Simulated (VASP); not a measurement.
**CrTe: input slips in a magnetic run and what they do**

Some runs on the magnet CrTe get a fault in the input on purpose. Which of them show, and how? The starting structure is a measured crystal structure from the Crystallography Open Database. The reference starts from ferromagnetic moments.

Method: Kohn-Sham DFT with plane waves and PAW; PBEsol, in VASP 6.6.1.

### 1. The structure

Symmetry: P6_3/mmc, No. 194, hexagonal system. The conventional cell has a = 3.981 Å, b = 3.981 Å, c = 6.211 Å, α = 90.00°, β = 90.00°, γ = 120.00°. Nearest to Te lie 6 Cr at 2.77 Å. Nearest to Cr lie 6 Te at 2.77 Å and 2 Cr at 3.11 Å. Farther neighbours and most contacts between anions are not listed.

Structure file:

```xyz
4
Lattice="3.9810 0.0000 0.0000 -1.9905 3.4476 0.0000 0.0000 0.0000 6.2110" Properties=species:S:1:pos:R:3 pbc="T T T"
Te    1.9905    1.1492    4.6583
Te    0.0000    2.2984    1.5528
Cr    0.0000    0.0000    3.1055
Cr    0.0000    0.0000    0.0000
```

### 2. Reference run

File INCAR:

```
SYSTEM = CrTe
PREC = Accurate
ENCUT = 400
EDIFF = 1E-06
NELM = 150
ISMEAR = 1
SIGMA = 0.15
LREAL = .FALSE.
ALGO = Normal
GGA = PS
NBANDS = 26
ISPIN = 2
MAGMOM = 0 0 3 3
LMAXMIX = 4
LORBIT = 11
LWAVE = .FALSE.
LCHARG = .FALSE.
KPAR = 4
```

File POSCAR:

```
CrTe
1.0
    3.9810000000      0.0000000000      0.0000000000
   -1.9905000000      3.4476471325      0.0000000000
    0.0000000000      0.0000000000      6.2110000000
Te Cr
2 2
Direct
    0.6666666667      0.3333333333      0.7500000000
    0.3333333333      0.6666666667      0.2500000000
    0.0000000000      0.0000000000      0.5000000000
    0.0000000000      0.0000000000      0.0000000000
```

File KPOINTS:

```
Automatic mesh
0
Gamma
10 10 6
0 0 0
```

The projector-augmented-wave data sets are Te and Cr_pv (PBE family, release 64).

Command:

```bash
$ mpirun -np 4 vasp_std
```

The program printed:

```text
[banner, memory and clock lines left out]
running    4 mpi-ranks, on    1 nodes
 distrk:  each k-point on    1 cores,    4 groups
 distr:  one band on    1 cores,    1 groups

 POSCAR found type information on POSCAR TeCr
 POSCAR found :  2 types and       4 ions
|                                                                             |
|               ----> ADVICE to this user running VASP <----                  |
|                                                                             |
|     You enforced a specific xc type in the INCAR file but a different       |
|     [... a line on the potential file left out ...]
|     I HOPE YOU KNOW WHAT YOU ARE DOING!                                     |
|                                                                             |

 LDA part: xc-table for (Slater+PW92), standard interpolation
 POSCAR, INCAR and KPOINTS ok, starting setup
 FFT: planning ... GRIDC
 FFT: planning ... GRID_SOFT
 FFT: planning ... GRID
 WAVECAR not read
 entering main loop
       N       E                     dE             d eps       ncg     rms          rms(c)
DAV:   1     0.270958854549E+03    0.27096E+03   -0.16476E+04  6776   0.110E+03
DAV:   2    -0.114211845481E+02   -0.28238E+03   -0.27241E+03  6028   0.330E+02
DAV:   3    -0.278472770232E+02   -0.16426E+02   -0.15940E+02  7168   0.809E+01
DAV:   4    -0.282862642507E+02   -0.43899E+00   -0.43723E+00  6822   0.122E+01
DAV:   5    -0.283001241070E+02   -0.13860E-01   -0.13857E-01  7942   0.222E+00    0.134E+01
DAV:   6    -0.280224265858E+02    0.27770E+00   -0.18927E+01  6650   0.359E+01    0.129E+01
DAV:   7    -0.272208580411E+02    0.80157E+00   -0.41390E+00  6434   0.203E+01    0.522E+00
DAV:   8    -0.272725819000E+02   -0.51724E-01   -0.29309E-01  6352   0.249E+00    0.341E+00
DAV:   9    -0.272743246221E+02   -0.17427E-02   -0.27851E-02  6780   0.997E-01    0.152E+00
DAV:  10    -0.272781090733E+02   -0.37845E-02   -0.68219E-03  6574   0.630E-01    0.920E-01
DAV:  11    -0.272778748944E+02    0.23418E-03   -0.47433E-03  6932   0.429E-01    0.358E-01
DAV:  12    -0.272781010850E+02   -0.22619E-03   -0.45952E-04  6288   0.136E-01    0.135E-01
DAV:  13    -0.272781068740E+02   -0.57890E-05   -0.53854E-05  7702   0.537E-02    0.362E-02
DAV:  14    -0.272781091450E+02   -0.22711E-05   -0.11079E-05  6446   0.176E-02    0.118E-02
DAV:  15    -0.272781091476E+02   -0.25530E-08   -0.30902E-06  4242   0.143E-02
   1 F= -.27278109E+02 E0= -.27276958E+02  d E =-.345241E-02  mag=     7.1220
```

The job ended after 40 s (4 MPI ranks of AMD EPYC 9R14 (Zen 4), shared host; peak memory 1.1 GiB).

Lines that name or quote the potential files are left out of all logs, and their timing lines are given in words.

From OUTCAR (step 2):

```text
ion  position               nearest neighbor table
   1  0.667  0.333  0.750-   3 2.77   4 2.77   3 2.77   4 2.77   3 2.77   4 2.77
   2  0.333  0.667  0.250-   3 2.77   4 2.77   3 2.77   4 2.77   3 2.77   4 2.77
   3  0.000  0.000  0.500-   1 2.77   2 2.77   1 2.77   2 2.77   1 2.77   2 2.77   4 3.11   4 3.11

  LATTYP: Found a hexagonal cell.
 ALAT       =     3.9810000000
 C/A-ratio  =     1.5601607636

 Subroutine GETGRP returns: Found 24 space group operations
 (whereof 12 operations were pure point group operations)

The static configuration has the point symmetry D_3d.
 The point group associated with its full space group is D_6h.

 Found     56 irreducible k-points:

   k-points           NKPTS =     56   k-points in BZ     NKDIM =     56   number of bands    NBANDS=     26

   dimension x,y,z NGX =    28 NGY =   28 NGZ =   42
   dimension x,y,z NGXF=    56 NGYF=   56 NGZF=   84

   ENCUT  =  400.0 eV  29.40 Ry    5.42 a.u.   6.49  6.49 10.13*2*pi/ulx,y,z

   NELECT =      36.0000    total number of electrons

 k-points in reciprocal lattice and weights: Automatic mesh
   0.00000000  0.00000000  0.00000000       0.002
   0.10000000  0.00000000  0.00000000       0.010
   0.20000000  0.00000000  0.00000000       0.010
   0.30000000  0.00000000  0.00000000       0.010
   0.40000000  0.00000000  0.00000000       0.010
   0.50000000  0.00000000  0.00000000       0.005
   0.10000000  0.10000000  0.00000000       0.010
   0.20000000  0.10000000  0.00000000       0.020
   0.30000000  0.10000000  0.00000000       0.020
[...]
0.40000000  0.20000000  0.50000000       0.010
   0.30000000  0.30000000  0.50000000       0.010

 average (electrostatic) potential at core
       1 -86.2057       2 -86.2057       3 -67.3330       4 -67.3330

 E-fermi :   8.6810

 spin component 1
 k-point     1 :       0.0000    0.0000    0.0000
  band No.  band energies     occupation
    ...
     18       7.5033      1.00000
     19       7.6344      1.00000
     20       7.6344      1.00000
     21       8.2484      1.00018
     22       8.5681      0.97691
     23      10.6993     -0.00000
     24      10.6993     -0.00000
     25      11.0606     -0.00000
     26      11.8436      0.00000

 k-point     2 :       0.1000    0.0000    0.0000
  band No.  band energies     occupation
    ...
     18       7.4030      1.00000
     19       7.5004      1.00000
     20       7.7136      1.00000
     21       8.5465      1.01084
     22       8.6743      0.53791
     23       9.9188     -0.00000
     24      10.5738     -0.00000
     25      11.8744      0.00000
     26      12.5517      0.00000

 k-point     3 :       0.2000    0.0000    0.0000
  band No.  band energies     occupation
    ...
     17       7.2311      1.00000
     18       7.3120      1.00000
     19       7.4937      1.00000
     20       7.6915      1.00000
     21       8.4636      1.02983
     22       9.1509     -0.00004
     23       9.3173     -0.00000
     24      10.4917     -0.00000
     25      12.1270      0.00000
     26      13.3204      0.00000

 k-point     4 :       0.3000    0.0000    0.0000
  band No.  band energies     occupation
    ...
     18       7.2381      1.00000
     19       7.4672      1.00000
     20       7.4888      1.00000
     21       8.2418      1.00014
     22       8.6234      0.79979
     23       9.5975     -0.00000
     24      10.6063     -0.00000
     25      11.9649      0.00000
     26      12.5140      0.00000

 k-point     5 :       0.4000    0.0000    0.0000
  band No.  band energies     occupation
    ...
     18       7.2032      1.00000
     19       7.2261      1.00000
     20       7.4924      1.00000
     21       7.8416      1.00000
     22       8.4152      1.01554
     23       9.4619     -0.00000
     24      10.7568     -0.00000
     25      11.8106      0.00000
     26      12.5022      0.00000

 k-point     6 :       0.5000    0.0000    0.0000
  band No.  band energies     occupation
    ...
     18       7.1884      1.00000
     19       7.2489      1.00000
     20       7.4989      1.00000
     21       7.6119      1.00000
     22       8.3858      1.00886
     23       9.3807     -0.00000
     24      10.8185     -0.00000
     25      11.7398      0.00000
     26      12.3245      0.00000

  Total        0.1626134      0.1626134     -1.1941633      0.0000000      0.0000000      0.0000000
  in kB        3.0562611      3.0562611    -22.4438718      0.0000000      0.0000000      0.0000000
  external PRESSURE =      -5.4437832 kB  Pullay stress =       0.0000000 kB

  energy-cutoff  :      400.00
  volume of cell :       85.25
      direct lattice vectors                 reciprocal lattice vectors
     3.981000000  0.000000000  0.000000000     0.251193168  0.145026443  0.000000000
    -1.990500000  3.447647133  0.000000000     0.000000000  0.290052886  0.000000000
     0.000000000  0.000000000  6.211000000     0.000000000  0.000000000  0.161004669

 POSITION                                       TOTAL-FORCE (eV/Angst)
 -----------------------------------------------------------------------------------
      1.99050      1.14922      4.65825         0.000000      0.000000      0.000000
     -0.00000      2.29843      1.55275         0.000000     -0.000000      0.000000
      0.00000      0.00000      3.10550        -0.000000     -0.000000      0.000000
      0.00000      0.00000      0.00000        -0.000000     -0.000000      0.000000
 -----------------------------------------------------------------------------------
    total drift:                               -0.000000      0.000000      0.000000

  FREE ENERGIE OF THE ION-ELECTRON SYSTEM (eV)
  ---------------------------------------------------
  free  energy   TOTEN  =       -27.2781091476 eV

  energy  without entropy=      -27.2746567393  energy(sigma->0) =      -27.27695834

 total charge
# of ion       s       p       d       tot
------------------------------------------
    1        1.352   2.042   0.062   3.455
    2        1.352   2.042   0.062   3.455
    3        0.233   6.190   4.208  10.632
    4        0.233   6.190   4.208  10.632
--------------------------------------------------
tot          3.170  16.463   8.541  28.174

 magnetization (x)
# of ion       s       p       d       tot
------------------------------------------
    1        0.006  -0.126   0.024  -0.097
    2        0.006  -0.126   0.024  -0.097
    3        0.040   0.033   3.282   3.355
    4        0.040   0.033   3.282   3.355
--------------------------------------------------
tot          0.091  -0.185   6.610   6.516

[... 6 further parts left out ...]
```

The PAW data sets were made with PBE, which is usual practice but a small mismatch for other functionals.

Reference: the moments inside the Cr spheres have a mean size of 3.35 μB, and the cell carries 7.12 μB, with no gap.

### 3. Run with starting moments of zero

A slip made on purpose: starting moments of zero. Against step 2 the input has MAGMOM = 0 0 0 0 (also changed: NELM).

Edit INCAR of step 2 so:

```diff
@@ -4,3 +4,3 @@
 EDIFF = 1E-06
-NELM = 150
+NELM = 60
 ISMEAR = 1
@@ -12,3 +12,3 @@
 ISPIN = 2
-MAGMOM = 0 0 3 3
+MAGMOM = 0 0 0 0
 LMAXMIX = 4
```

POSCAR is that of step 2.

KPOINTS is that of step 2.

Command:

```bash
$ mpirun -np 4 vasp_std
```

The program printed:

```text
[banner, memory and clock lines left out]
running    4 mpi-ranks, on    1 nodes
[...]
[... a notice as in an earlier step ...]

 LDA part: xc-table for (Slater+PW92), standard interpolation
 POSCAR, INCAR and KPOINTS ok, starting setup
[...]
entering main loop
       N       E                     dE             d eps       ncg     rms          rms(c)
DAV:   1     0.270156946869E+03    0.27016E+03   -0.16394E+04  6768   0.109E+03
DAV:   2    -0.106000374111E+02   -0.28076E+03   -0.27209E+03  5994   0.330E+02
DAV:   3    -0.272698816536E+02   -0.16670E+02   -0.16133E+02  7162   0.807E+01
DAV:   4    -0.277403380558E+02   -0.47046E+00   -0.46783E+00  6776   0.125E+01
[...]
DAV:  15    -0.253043781101E+02    0.56572E-05   -0.70001E-06  6372   0.219E-02    0.343E-02
DAV:  16    -0.253043767577E+02    0.13525E-05   -0.18318E-06  3350   0.882E-03    0.573E-03
DAV:  17    -0.253043768295E+02   -0.71792E-07   -0.37599E-07  3098   0.441E-03
   1 F= -.25304377E+02 E0= -.25298668E+02  d E =-.171267E-01  mag=    -0.0001
```

Elapsed: 45 s, on 4 MPI ranks; peak memory 1.1 GiB; 2.9 min of CPU time.

OUTCAR, selected parts (step 3):

```text
  Total       -7.0016849     -7.0016849     -9.2434073      0.0000000      0.0000000      0.0000000
  in kB     -131.5941634   -131.5941634   -173.7265336      0.0000000      0.0000000      0.0000000
  external PRESSURE =    -145.6382868 kB  Pullay stress =       0.0000000 kB

 POSITION                                       TOTAL-FORCE (eV/Angst)
 -----------------------------------------------------------------------------------
      1.99050      1.14922      4.65825        -0.000000     -0.000000      0.000000
     -0.00000      2.29843      1.55275         0.000000      0.000000      0.000000
      0.00000      0.00000      3.10550        -0.000000      0.000000      0.000000
      0.00000      0.00000      0.00000        -0.000000      0.000000      0.000000
 -----------------------------------------------------------------------------------
    total drift:                               -0.000000      0.000000     -0.000000

  FREE ENERGIE OF THE ION-ELECTRON SYSTEM (eV)
  ---------------------------------------------------
  free  energy   TOTEN  =       -25.3043768295 eV

  energy  without entropy=      -25.2872500862  energy(sigma->0) =      -25.29866792

 magnetization (x)
# of ion       s       p       d       tot
------------------------------------------
    1       -0.000   0.000  -0.000   0.000
    2       -0.000   0.000  -0.000   0.000
    3       -0.000   0.000  -0.000  -0.000
    4       -0.000   0.000  -0.000  -0.000
--------------------------------------------------
tot         -0.000   0.000  -0.000  -0.000

[... 2 parts as in an earlier step ...]

[... 1 further part left out ...]
[key lines of the parts left out:]
E-fermi :   8.2947
```

Starting moments of zero: the moments inside the Cr spheres have a mean size of 0.00 μB, and the cell carries 0.00 μB, with no gap.

### 4. Run with a total moment fixed by a leftover tag

A slip made on purpose: a total moment fixed by a leftover tag. Against step 2 the input has NUPDOWN = 0 (also changed: NELM).

Edit INCAR of step 3 so:

```diff
@@ -12,3 +12,3 @@
 ISPIN = 2
-MAGMOM = 0 0 0 0
+MAGMOM = 0 0 3 3
 LMAXMIX = 4
@@ -18 +18,2 @@
 KPAR = 4
+NUPDOWN = 0
```

POSCAR is that of step 3.

KPOINTS is that of step 3.

Command:

```bash
$ mpirun -np 4 vasp_std
```

The program printed:

```text
[... set-up lines as in an earlier step ...]
 entering main loop
       N       E                     dE             d eps       ncg     rms          rms(c)
DAV:   1     0.272987753591E+03    0.27299E+03   -0.16476E+04  6776   0.110E+03
DAV:   2    -0.782954524794E+01   -0.28082E+03   -0.27222E+03  6028   0.330E+02
DAV:   3    -0.243550736464E+02   -0.16526E+02   -0.15995E+02  7168   0.806E+01
DAV:   4    -0.248116003363E+02   -0.45653E+00   -0.45409E+00  6822   0.124E+01
[...]
DAV:  12    -0.253043667899E+02   -0.10123E-03   -0.43620E-04  6358   0.142E-01    0.492E-02
DAV:  13    -0.253043778222E+02   -0.11032E-04   -0.31582E-05  8100   0.345E-02    0.319E-02
DAV:  14    -0.253043777645E+02    0.57740E-07   -0.62911E-06  6674   0.123E-02
   1 F= -.25304378E+02 E0= -.25298668E+02  d E =-.171282E-01  mag=     0.0004
```

It took 39 s on 4 MPI ranks; peak memory 1.1 GiB.

From OUTCAR (step 4):

```text
  Total       -7.0169771     -7.0169771     -9.2575536      0.0000000      0.0000000      0.0000000
  in kB     -131.8815750   -131.8815750   -173.9924091      0.0000000      0.0000000      0.0000000
  external PRESSURE =    -145.9185197 kB  Pullay stress =       0.0000000 kB

 POSITION                                       TOTAL-FORCE (eV/Angst)
 -----------------------------------------------------------------------------------
      1.99050      1.14922      4.65825        -0.000000      0.000000      0.000000
     -0.00000      2.29843      1.55275         0.000000      0.000000      0.000000
      0.00000      0.00000      3.10550        -0.000000      0.000000      0.000000
      0.00000      0.00000      0.00000        -0.000000      0.000000      0.000000
 -----------------------------------------------------------------------------------
    total drift:                               -0.000000      0.000000     -0.000000

  FREE ENERGIE OF THE ION-ELECTRON SYSTEM (eV)
  ---------------------------------------------------
  free  energy   TOTEN  =       -25.3043777645 eV

  energy  without entropy=      -25.2872495582  energy(sigma->0) =      -25.29866836

 magnetization (x)
# of ion       s       p       d       tot
------------------------------------------
    1       -0.000   0.000   0.000   0.000
    2       -0.000   0.000   0.000   0.000
    3       -0.000  -0.000  -0.000  -0.000
    4       -0.000  -0.000  -0.000  -0.000
--------------------------------------------------
tot         -0.000   0.000  -0.000  -0.000

[... 2 parts as in an earlier step ...]

[... 1 further part left out ...]
[key lines of the parts left out:]
E-fermi :   8.2949
```

A total moment fixed by a leftover tag: the moments inside the Cr spheres have a mean size of 0.00 μB, and the cell carries 0.00 μB.

### 5. Run with a k mesh far too coarse

A slip made on purpose: a k mesh far too coarse. Against step 2 the input has a 2×2×2 mesh (also changed: NELM, NCORE and KPAR).

Edit INCAR of step 4 so:

```diff
@@ -17,3 +17,2 @@
 LCHARG = .FALSE.
-KPAR = 4
-NUPDOWN = 0
+NCORE = 4
```

POSCAR is that of step 4.

File KPOINTS:

```
Automatic mesh
0
Gamma
2 2 2
0 0 0
```

Command:

```bash
$ mpirun -np 4 vasp_std
```

The program printed:

```text
[banner, memory and clock lines left out]
running    4 mpi-ranks, on    1 nodes
[...]
[... a notice as in an earlier step ...]

 LDA part: xc-table for (Slater+PW92), standard interpolation
 POSCAR, INCAR and KPOINTS ok, starting setup
[...]
entering main loop
       N       E                     dE             d eps       ncg     rms          rms(c)
DAV:   1     0.265736089818E+03    0.26574E+03   -0.16313E+04   488   0.109E+03
DAV:   2    -0.116176510922E+02   -0.27735E+03   -0.26702E+03   422   0.333E+02
DAV:   3    -0.276116277733E+02   -0.15994E+02   -0.15347E+02   498   0.801E+01
DAV:   4    -0.280481560193E+02   -0.43653E+00   -0.43455E+00   510   0.122E+01
[...]
DAV:  17    -0.266841358866E+02   -0.91634E-05   -0.29626E-05   448   0.370E-02    0.428E-02
DAV:  18    -0.266841362991E+02   -0.41254E-06   -0.17495E-05   448   0.383E-02    0.922E-03
DAV:  19    -0.266841355873E+02    0.71184E-06   -0.36523E-06   412   0.159E-02
   1 F= -.26684136E+02 E0= -.26682464E+02  d E =-.501600E-02  mag=     7.0414
```

Elapsed: 4.8 s, on 4 MPI ranks; peak memory 0.4 GiB.

OUTCAR, selected parts (step 5):

```text
  Total        2.3326573      2.3326573     -3.6465045      0.0000000      0.0000000      0.0000000
  in kB       43.8414589     43.8414589    -68.5347489      0.0000000      0.0000000      0.0000000
  external PRESSURE =       6.3827230 kB  Pullay stress =       0.0000000 kB

 POSITION                                       TOTAL-FORCE (eV/Angst)
 -----------------------------------------------------------------------------------
      1.99050      1.14922      4.65825        -0.000000     -0.000000      0.000000
     -0.00000      2.29843      1.55275         0.000000      0.000000      0.000000
      0.00000      0.00000      3.10550         0.000000      0.000000      0.000000
      0.00000      0.00000      0.00000         0.000000      0.000000      0.000000
 -----------------------------------------------------------------------------------
    total drift:                               -0.000000      0.000000      0.000000

  FREE ENERGIE OF THE ION-ELECTRON SYSTEM (eV)
  ---------------------------------------------------
  free  energy   TOTEN  =       -26.6841355873 eV

  energy  without entropy=      -26.6791195837  energy(sigma->0) =      -26.68246359

 magnetization (x)
# of ion       s       p       d       tot
------------------------------------------
    1       -0.000  -0.155   0.024  -0.132
    2       -0.000  -0.155   0.024  -0.132
    3        0.041   0.033   3.275   3.349
    4        0.041   0.033   3.275   3.349
--------------------------------------------------
tot          0.081  -0.244   6.598   6.435

[... 1 part as in an earlier step ...]

[... 2 further parts left out ...]
[key lines of the parts left out:]
E-fermi :   8.6438
```

A k mesh far too coarse: the moments inside the Cr spheres have a mean size of 3.35 μB, and the cell carries 7.04 μB.

[end of part 1 of 2]

[Lines on the potential files, build, host, timing and source positions are cut from VASP's logs without a mark.]

[Logs are printed without paths, hosts, clocks, repeated set-up lines and the standing remarks that a program may print on its own settings, such as how far it seeks lower states.]

[Hosts, paths, dates, database ids (printed as entryN), source tags and the programs' standing remarks are cut or masked in the printed files.]
